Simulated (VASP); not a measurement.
A run of VASP 6.6.1 is set up as follows.

INCAR

```
SYSTEM = InSb
ALGO = Normal ; EDIFF = 1E-7
ENCUT = 200 ; GGA = PE
ISIF = 2 ; ISMEAR = 0
LASPH = .TRUE. ; LCHARG = .FALSE.
LREAL = .FALSE. ; LWAVE = .FALSE.
NBANDS = 16 ; NELM = 80
PREC = Accurate ; SIGMA = 0.02
```

Contents of KPOINTS:

```
k-points
0
G
  6 6 6
  0 0 0
```

The input POSCAR:

```
InSb
1.0
    0.0000000000      3.2391000000      3.2391000000
    3.2391000000      0.0000000000      3.2391000000
    3.2391000000      3.2391000000      0.0000000000
In Sb
1 1
Direct
    0.0000000000      0.0000000000      0.0000000000
    0.2500000000      0.2500000000      0.2500000000
```

Potentials or basis: VASP PAW PBE potentials, recommended.

Run with:

```bash
$ cat potpaw_PBE.64/In_d/POTCAR potpaw_PBE.64/Sb/POTCAR > POTCAR
$ mpirun -np 1 vasp_std > vasp.out
```

Task: Predict the pressure.

Result: -5.0 GPa.

Task: What does it give for the band gap on the k mesh?

Result: None (metal or under the smearing width).

The run has no spin-orbit coupling, so splittings on Sb are missing.

**Experimental background.**

“Electronic Structure and Epitaxy of CdTe Shells on InSb Nanowires”, 2021, arxiv:2111.05126 quotes, for a bulk crystal of InSb: band gap 0.24 eV.

Measured gap of InSb: 0.24 eV (quoted in “Electronic Structure and Epitaxy of CdTe Shells on InSb Nanowires”, 2021, arxiv:2111.05126). This calculation gives 0.00 eV (-0.24 eV). Spin-orbit coupling on In, Sb is left out. The value is that of PBE on a finite k mesh, which can miss the band edges, without temperature or zero-point motion.

Cost: the PBE single point behind this (2 atoms in its input) needed 3.8 s (wall time) on one MPI rank of Intel Xeon 6975P-C (Granite Rapids). The host was shared, so the time is rough.

Refining the calculation:

There is a fault in the input of the VASP run above. ENCUT = 200 eV lies below the default cutoff (ENMAX) of the In_d potential. An incomplete basis shows most in the stress, where it acts as a false pressure (Pulay stress), and so also in a relaxed cell. The usual choice for stresses is about 1.3 times the largest ENMAX.

The run was repeated with this line in the INCAR, all else as before:

```
ENCUT = 320
```

|  | first run | second run |
| --- | --- | --- |
| pressure (GPa) | -5.01 | 2.96 |

With the change the pressure rises by 7.97 GPa. As far as this setting goes, the second run's values are the better ones. The other settings and the input cell are as before, and weren't tested.

Both runs used VASP 6.6.1, the later one in a build with local bug fixes that don't change this comparison. The second took 8.1 s on one core of an Intel Xeon 6975P-C, on a shared host.
